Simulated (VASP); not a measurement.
# HfIn2Se5 (P1) in VASP: relaxation of cell and atoms with PBE

Aim: the relaxation of cell and atoms of HfIn2Se5 with PBE.

Program: VASP 6.6.1. These are calculated values, not measurements. Logs are shortened: lines on timing, memory, paths and dates and some standing lists are left out, and cuts for length are marked.

### 1 The structure

The typed cell holds 8 atoms: a = 4.024 Å, b = 4.012 Å, c = 17.723 Å, α = 89.14°, β = 91.53°, γ = 121.43°.

The cell was built by a generator and needn't be a form met in nature.

### 2 Relaxation of cell and atoms, PBE

INCAR reads:

```
PREC = Normal ; ENCUT = 520
EDIFF = 1E-5 ; ISMEAR = 0
SIGMA = 0.05 ; LREAL = Auto
LASPH = True ; NELM = 80
ALGO = Fast ; ISIF = 3
LWAVE = False ; LCHARG = False
GGA = PE ; IBRION = 2
NSW = 110 ; EDIFFG = -0.03
ISYM = 0
```

KPOINTS reads:

```
Automatic mesh
0
Gamma
  5 5 1
```

POSCAR reads:

```
HfIn2Se5
1.0
    4.0229615200     -0.0465070100     -0.0534816600
   -2.0517575200      3.4471616800      0.0296919000
   -0.2378773400      0.0151563900     17.7209341300
Hf In Se
1 2 5
Direct
    0.0217034200      0.0306597700      0.0004670400
    0.6649612900      0.3311375400      0.6217292700
    0.3286982200      0.6702125300      0.3815117100
    0.9719431700      0.9782935000      0.6953962000
    0.6773667800      0.3514433000      0.4793253800
    0.9860469800      0.9902226000      0.3017882800
    0.3350732700      0.6547159300      0.0873077700
    0.6634605200      0.3161836900      0.9160195100
```

Potentials or basis: VASP PAW PBE potentials, release 64 (Hf_pv, In_d, Se).

Command:

```sh
> cat potpaw_PBE.64/Hf_pv/POTCAR potpaw_PBE.64/In_d/POTCAR potpaw_PBE.64/Se/POTCAR > POTCAR
> mpirun -np 1 vasp_std > vasp.out
```

OUTCAR:

```text
PREC = Normal
   ENCUT = 520
   EDIFF = 1E-5
   ISMEAR = 0
   LREAL = Auto
   LASPH = True
   NELM = 80
   ISIF = 3
   GGA = PE
   IBRION = 2
   NSW = 110
   EDIFFG = -0.03
   ISYM = 0

 ion  position               nearest neighbor table
   1  0.022  0.031  0.000-   7 2.64   8 2.68   8 2.70   7 2.84   7 2.84   8 2.87
   2  0.665  0.331  0.622-   5 2.52   4 2.58   4 2.63   4 2.74
   3  0.329  0.670  0.382-   6 2.69   6 2.69   6 2.73   5 2.86   5 2.88   5 2.91
   4  0.972  0.978  0.695-   2 2.58   2 2.63   2 2.74
   5  0.677  0.351  0.479-   2 2.52   3 2.86   3 2.88   3 2.91
   6  0.986  0.990  0.302-   3 2.69   3 2.69   3 2.73
   7  0.335  0.655  0.087-   1 2.64   1 2.84   1 2.84
   8  0.663  0.316  0.916-   1 2.68   1 2.70   1 2.87

IMPORTANT INFORMATION: All symmetrisations will be switched off!
NOSYMM: (Re-)initialisation of all symmetry stuff for point group C_1.

----------------------------------------------------------------------------------------

                                     Primitive cell

  volume of cell :     244.0157

  direct lattice vectors                    reciprocal lattice vectors
     4.022961520 -0.046507010 -0.053481660     0.250338274  0.148973993  0.003233006
    -2.051757520  3.447161680  0.029691900     0.003374115  0.292103775 -0.000204538
    -0.237877340  0.015156390 17.720934130     0.000749866 -0.000039825  0.056440534

  length of vectors
     4.023585787  4.011672242 17.722537115     0.291329632  0.292123333  0.056445529

  position of ions in fractional coordinates (direct lattice)
     0.021703420  0.030659770  0.000467040
     0.664961290  0.331137540  0.621729270
     0.328698220  0.670212530  0.381511710
     0.971943170  0.978293500  0.695396200
     0.677366780  0.351443300  0.479325380
     0.986046980  0.990222600  0.301788280
     0.335073270  0.654715930  0.087307770
     0.663460520  0.316183690  0.916019510

  ion indices of the primitive-cell ions
   primitive index   ion index
                 1           1
                 2           2
                 3           3
                 4           4
                 5           5
                 6           6
                 7           7
                 8           8

----------------------------------------------------------------------------------------

 KPOINTS: Automatic mesh

Automatic generation of k-mesh.
 Grid dimensions read from file:
 generate k-points for:    5    5    1

 Generating k-lattice:

  Cartesian coordinates                     Fractional coordinates (reciprocal lattice)
     0.050067655  0.029794799  0.000646601     0.200000000 -0.000000000  0.000000000
     0.000674823  0.058420755 -0.000040908    -0.000000000  0.200000000  0.000000000
     0.000749866 -0.000039825  0.056440534     0.000000000  0.000000000  1.000000000

  Length of vectors
     0.058265926  0.058424667  0.056445529

  Shift w.r.t. Gamma in fractional coordinates (k-lattice)
     0.000000000  0.000000000  0.000000000

 Subroutine IBZKPT returns following result:
 ===========================================

 Found     13 irreducible k-points:

 Following reciprocal coordinates:
            Coordinates               Weight
  0.000000  0.000000  0.000000      1.000000
  0.200000  0.000000 -0.000000      2.000000
  0.400000  0.000000 -0.000000      2.000000
 -0.000000  0.200000  0.000000      2.000000
  0.200000  0.200000 -0.000000      2.000000
  0.400000  0.200000 -0.000000      2.000000
 -0.400000  0.200000  0.000000      2.000000
 -0.200000  0.200000  0.000000      2.000000
 -0.000000  0.400000  0.000000      2.000000
  0.200000  0.400000 -0.000000      2.000000
  0.400000  0.400000 -0.000000      2.000000
 -0.400000  0.400000  0.000000      2.000000
 -0.200000  0.400000  0.000000      2.000000
   k-points           NKPTS =     13   k-points in BZ     NKDIM =     13   number of bands    NBANDS=     39
   number of dos      NEDOS =    301   number of ions     NIONS =      8
   total plane-waves  NPLWV =  57600
   dimension x,y,z NGX =    24 NGY =   24 NGZ =  100
   dimension x,y,z NGXF=    48 NGYF=   48 NGZF=  200
   ions per type =               1   2   5
   NGX,Y,Z   is equivalent  to a cutoff of   9.92,  9.95,  9.38 a.u.
   NGXF,Y,Z  is equivalent  to a cutoff of  19.83, 19.89, 18.76 a.u.
 SYSTEM =  unknown system
   PREC   = normal    normal or accurate (medium, high low for compatibility)
   ISTART =      0    job   : 0-new  1-cont  2-samecut
   ICHARG =      2    charge: 1-file 2-atom 10-const
   ISPIN  =      1    spin polarized calculation?
   LNONCOLLINEAR =      F non collinear calculations
   LSORBIT =      F    spin-orbit coupling
   LASPH  =      T    aspherical Exc in radial PAW
   ENCUT  =  520.0 eV  38.22 Ry    6.18 a.u.   7.48  7.46 32.95*2*pi/ulx,y,z
   NELM   =     80;   NELMIN=  2; NELMDL= -5     # of ELM steps
   EDIFF  = 0.1E-04   stopping-criterion for ELM
   LREAL  =      T    real-space projection
   EDIFFG = -.3E-01   stopping-criterion for IOM
   NSW    =    110    number of steps for IOM
   IBRION =      2    ionic relax: 0-MD 1-quasi-New 2-CG
   NFREE  =      1    steps in history (QN), initial steepest desc. (CG)
   ISIF   =      3    stress and relaxation
   ISYM   =      0    0-nonsym 1-usesym 2-fastsym
   POTIM  = 0.5000    time-step for ionic-motion
   TEBEG  =    0.0;   TEEND  =   0.0 temperature during run
   PSTRESS=    0.0 pullay stress
   NELECT =      66.0000    total number of electrons
   NUPDOWN=      -1.0000    fix difference up-down
   EMIN   =  10.00;   EMAX   =-10.00  energy-range for DOS
   EFERMI =   0.00;   METHOD = LEGACY
   ISMEAR =     0;   SIGMA  =   0.05  broadening in eV -4-tet -1-fermi 0-gaus
   EFERMI_NEDOS =   21; number of points for ismear=-14 and -15
   IALGO  =     68    algorithm
   IMIX   =      4    mixing-type and parameters
     AMIX     =   0.40;   BMIX     =  1.00
     AMIX_MAG =   1.60;   BMIX_MAG =  1.00
  volume/ion in A,a.u.               =      30.50       205.84
  Fermi-wavevector in a.u.,A,eV,Ry     =   1.058726  2.000702 15.250778  1.120901
  Thomas-Fermi vector in A             =   2.194046
   LORBIT       =      0    0 simple, 1 ext, 2 COOP (PROOUT), +10 PAW based schemes
   GGA     = PE    functional components
   LHFCALC =     F    Hartree Fock is set to
   AEXX    =    0.0000 exact exchange contribution
   IVDW    =     0    specifies the selected vdW correction
   LEPSILON=     F    determine dielectric tensor
   LRPA    =     F    only Hartree local field effects (RPA)
 conjugate gradient relaxation of ions
 non-spin polarized calculation
 RMM-DIIS sequential band-by-band and
 Gauss-broadening in eV      SIGMA  =   0.05
  energy-cutoff  :      520.00
  volume of cell :      244.02
 maximum number of plane-waves:      6599
   NGX = 15   NGY = 15   NGZ = 65

--------------------------------------- Ionic step        1  -------------------------------------------

 number of electron      65.9999990 magnetization

 Free energy of the ion-electron system (eV)
  ---------------------------------------------------
  ext. energy  EPLUGINS =         0.00000000
  ---------------------------------------------------
  free energy    TOTEN  =       -38.76337596 eV

  energy without entropy =      -38.76337596  energy(sigma->0) =      -38.76337596

------------------------ aborting loop because EDIFF is reached ----------------------------------------

  FORCE on cell =-STRESS in cart. coord.  units (eV):
  Direction    XX          YY          ZZ          XY          YZ          ZX
  --------------------------------------------------------------------------------------
  -------------------------------------------------------------------------------------
  Total       -2.2972493     -0.3626566     -0.9979925      0.5360718      0.3430848      1.0646312
  in kB      -15.0834574     -2.3811585     -6.5526967      3.5197820      2.2526529      6.9902382
  external PRESSURE =      -8.0057709 kB  Pullay stress =       0.0000000 kB
[... 107 lines left out ...]
  FREE ENERGIE OF THE ION-ELECTRON SYSTEM (eV)
  ---------------------------------------------------
  free  energy   TOTEN  =       -38.8261154950 eV

  energy  without entropy=      -38.8261154950  energy(sigma->0) =      -38.82611550

[... ionic steps 4 to 15 ...]

--------------------------------------- Ionic step       16  -------------------------------------------

 number of electron      65.9999991 magnetization

------------------------ aborting loop because EDIFF is reached ----------------------------------------

  FORCE on cell =-STRESS in cart. coord.  units (eV):
  Direction    XX          YY          ZZ          XY          YZ          ZX
  --------------------------------------------------------------------------------------
  -------------------------------------------------------------------------------------
  Total        0.0883275      0.1554276      0.0255095      0.0420411      0.0140861      0.0722317
  in kB        0.5870024      1.0329323      0.1695298      0.2793945      0.0936128      0.4800338
  external PRESSURE =       0.5964882 kB  Pullay stress =       0.0000000 kB
[... 69 lines left out ...]
  energy  without entropy=      -38.8683596020  energy(sigma->0) =      -38.86835960

--------------------------------------- Ionic step       18  -------------------------------------------

 number of electron      65.9999991 magnetization

 Free energy of the ion-electron system (eV)
  ---------------------------------------------------
  ext. energy  EPLUGINS =         0.00000000
  ---------------------------------------------------
  free energy    TOTEN  =       -38.86845837 eV

  energy without entropy =      -38.86845837  energy(sigma->0) =      -38.86845837

 E-fermi :   2.8084     XC(G=0):  -8.5689

 val. band max:        2.4802505342   @ k =  -0.2000   0.2000   0.0000
 cond. band min:       3.2950467840   @ k =  -0.0000   0.4000   0.0000
 fundamental gap:      0.8147962498
 Fermi energy:         2.8083909810

 k-point     1 :       0.0000    0.0000    0.0000
  band No.  band energies     occupation
      1     -29.2423      2.00000
      2     -29.1558      2.00000
      3     -29.1547      2.00000
      4     -12.3268      2.00000
      5     -12.2090      2.00000
      6     -12.2080      2.00000
[... 570 lines left out ...]
  FREE ENERGIE OF THE ION-ELECTRON SYSTEM (eV)
  ---------------------------------------------------
  free  energy   TOTEN  =       -38.8684583713 eV

  energy  without entropy=      -38.8684583713  energy(sigma->0) =      -38.86845837

 reached required accuracy - stopping structural energy minimisation
```

Wall time 6 min (1 thread of Intel Xeon 6975P-C (Granite Rapids), shared host); peak memory 0.29 GiB.

What came out:

```
Free energy                            : -38.8685 eV
Relaxed volume                         : 30.14 Å³/atom
Relaxed cell                           : a = 3.974 Å, b = 3.969 Å, c = 17.659 Å, α = 90.12°, β = 90.26°, γ = 120.05°
Space group after relaxing (to 0.05 Å) : P1 (No. 1)
Energy gained by relaxing              : 13.1 meV/atom
Ionic steps                            : 18
Pressure after relaxing                : 0.0 GPa
Largest force after relaxing           : 0.028 eV/Å
Band gap on the k mesh                 : 0.81 eV, indirect (least direct gap 0.92 eV)
```

Forces on the atoms (eV/Å):
```
Hf  -0.003 -0.007 -0.026
In   0.009  0.009 -0.025
In   0.000 -0.011  0.001
Se   0.016 -0.006  0.018
Se  -0.012  0.003  0.020
Se  -0.013  0.012 -0.005
Se  -0.003  0.016  0.009
Se   0.007 -0.015  0.008
```

Step by step:
| step | energy change (eV) | largest force (eV/Å) | pressure (GPa) | volume (Å³) |
| --- | --- | --- | --- | --- |
| 1 | 0.0000 | 0.5495 | -0.80 | 244.02 |
| 2 | -0.0625 | 0.3197 | 0.60 | 238.65 |
| 3 | -0.0627 | 0.3099 | 0.66 | 238.31 |
| 4 | -0.0869 | 0.1622 | 0.09 | 240.91 |
| 5 | -0.0880 | 0.2151 | -0.20 | 241.97 |
| 6 | -0.0962 | 0.1488 | -0.10 | 241.59 |
| 7 | -0.0970 | 0.1447 | -0.05 | 241.43 |
| 8 | -0.1004 | 0.0874 | 0.10 | 241.00 |
| 9 | -0.1012 | 0.0999 | 0.14 | 240.73 |
| 10 | -0.1031 | 0.0743 | -0.21 | 241.70 |
| 11 | -0.1030 | 0.0848 | -0.07 | 241.59 |
| 12 | -0.1030 | 0.0763 | -0.09 | 241.64 |
| 13 | -0.1040 | 0.0404 | -0.06 | 241.30 |
| 14 | -0.1042 | 0.0648 | 0.03 | 241.02 |
| 15 | -0.1049 | 0.0395 | 0.07 | 241.06 |
| 16 | -0.1050 | 0.0323 | 0.06 | 241.08 |
| 17 | -0.1050 | 0.0523 | 0.04 | 241.12 |
| 18 | -0.1051 | 0.0284 | 0.04 | 241.10 |

Final structure:
```
Hf In Se
1.0
     3.97361   -0.00084   -0.00935
    -1.98688    3.43638   -0.00415
    -0.03969   -0.04384   17.65896
Hf In Se
1 2 5
Direct
  0.00794 0.00043 0.00171
  0.65325 0.32067 0.62215
  0.32893 0.67253 0.38089
  0.98979 0.99111 0.69635
  0.66252 0.33524 0.47789
  0.99250 0.00205 0.30252
  0.34305 0.66887 0.08472
  0.67127 0.33198 0.91731
```

Caveat: spin-orbit coupling is left out, which moves the levels of the heavy elements; an odd mesh through Γ misses points on the zone boundary, where band edges often lie.

Refining the calculation:

The output of the VASP run above holds a warning:

```
You have a (more or less) 'small supercell' and for smaller cells
it is recommended to use the reciprocal-space projection scheme!
The real-space optimization is not efficient for small cells and it
is also less accurate ...
Therefore, set LREAL=.FALSE. in the INCAR file.
```

LREAL = Auto evaluates the projectors on a real-space grid. That approximation is meant to save time in large cells, and LREAL = .FALSE. avoids its error.

The run was repeated with this line in the INCAR, all else as before:

```
LREAL = .FALSE.
```

The warning no longer appears.

|  | first run | second run |
| --- | --- | --- |
| energy per atom, σ → 0 (eV) | -4.8586 | -4.8582 |
| relaxed volume per atom (Å³) | 30.14 | 30.19 |
| relaxed length of the first cell vector (Å) | 3.974 | 3.978 |
| relaxed length of the second cell vector (Å) | 3.969 | 3.971 |
| relaxed length of the third cell vector (Å) | 17.659 | 17.654 |
| gap on the k mesh (eV) | 0.81 | 0.83 |

Here the values hardly move, which could only be known by checking.

Both runs used VASP 6.6.1, the later one in a build with local bug fixes. The second took 12 min on one core of an Intel Xeon 6975P-C, on a shared host.
